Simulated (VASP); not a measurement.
Here is a VASP 6.6.1 calculation.

File INCAR:

```
PREC = Normal
ENCUT = 520
EDIFF = 1E-5
ISMEAR = 0
SIGMA = 0.05
LREAL = Auto
LASPH = T
NELM = 80
ALGO = Fast
ISIF = 3
LWAVE = F
LCHARG = F
GGA = PE
IBRION = 2
NSW = 110
EDIFFG = -0.03
ISYM = 0
```

KPOINTS

```
regular mesh
0
Gamma
  5 5 2
```

File POSCAR:

```
Be4TeSe3
1.0
    3.7192330000     -0.0380408100     -0.0262537900
   -0.0380408100      3.6937927900     -0.0745780400
   -0.0739828400     -0.2101599700     10.6654282700
Be Te Se
4 1 3
Direct
    0.4933360300      0.0410774600      0.3789814600
    0.0926516200      0.4375786400      0.6249478200
    0.9605675800      0.4729218600      0.1238688100
    0.5304044700      0.9857580600      0.8512108800
    0.9711889200      0.0201097200      0.9911668000
    0.5687737600      0.4587056100      0.2396527100
    0.9999858600      0.9777311500      0.4921856700
    0.5501929800      0.5335781800      0.7272966100
```

Potentials or basis: VASP PAW PBE potentials, release 64 (Be, Te, Se).

Command:

```bash
$ cat potpaw_PBE.64/Be/POTCAR potpaw_PBE.64/Te/POTCAR potpaw_PBE.64/Se/POTCAR > POTCAR
$ mpirun -np 1 vasp_std > vasp.out
```

Question: Estimate the relaxed cell.

Answer: a = 3.759 Å, b = 3.762 Å, c = 10.576 Å, α = 90.05°, β = 90.05°, γ = 89.96°.

Question: What does it give for the space group after relaxing (to 0.05 Å)?

Answer: P-4m2 (No. 115).

Question: Estimate the relaxed volume.

Answer: 18.69 Å³/atom.

Step by step:
```csv
step,energy change (eV),largest force (eV/Å),pressure (GPa),volume (Å³)
1,0.0000,4.2475,6.00,146.44
2,-1.2819,1.2226,-3.86,161.32
3,-1.2918,1.2341,-3.25,159.75
4,-1.6392,0.7200,-1.16,152.89
5,-1.7167,0.6284,0.85,148.18
6,-1.7957,0.3546,0.38,148.86
7,-1.8016,0.4212,0.27,149.10
8,-1.8324,0.2847,-0.21,150.10
9,-1.8436,0.2572,-0.77,151.31
10,-1.8636,0.1973,0.13,149.30
11,-1.8647,0.2232,0.40,148.69
12,-1.8741,0.0885,0.08,149.45
13,-1.8741,0.0916,0.06,149.49
14,-1.8758,0.0484,-0.09,149.82
15,-1.8758,0.0511,-0.16,149.92
16,-1.8768,0.0531,0.03,149.49
17,-1.8769,0.0541,0.11,149.34
18,-1.8776,0.0259,0.02,149.54
```

Cost: the PBE cell relaxation behind this (8 atoms in its input) took 6.6 min of wall time on one MPI rank of Intel Xeon Platinum 8259CL (Skylake/Cascade Lake). The host was shared with other jobs, which can slow a run.

A second look at the settings:

There is a warning in the output of the VASP run above:

```
You have a (more or less) 'small supercell' and for smaller cells
it is recommended to use the reciprocal-space projection scheme!
The real-space optimization is not efficient for small cells and it
is also less accurate ...
Therefore, set LREAL=.FALSE. in the INCAR file.
```

LREAL = Auto evaluates the projectors on a real-space grid. That approximation is meant to save time in large cells, and LREAL = .FALSE. avoids its error.

The run was repeated with this line in the INCAR, all else as before:

```
LREAL = .FALSE.
```

The warning no longer appears.

|  | first run | second run |
| --- | --- | --- |
| relaxed volume per atom (Å³) | 18.69 | 18.70 |
| relaxed length of the first cell vector (Å) | 3.759 | 3.762 |
| relaxed length of the second cell vector (Å) | 3.762 | 3.761 |
| relaxed length of the third cell vector (Å) | 10.576 | 10.574 |

Here the values hardly move, which could only be known by checking.

Both runs used VASP 6.6.1, the later one in a build with local bug fixes. The second took 289 s on one core of an Intel Xeon 6975P-C, on a shared host.
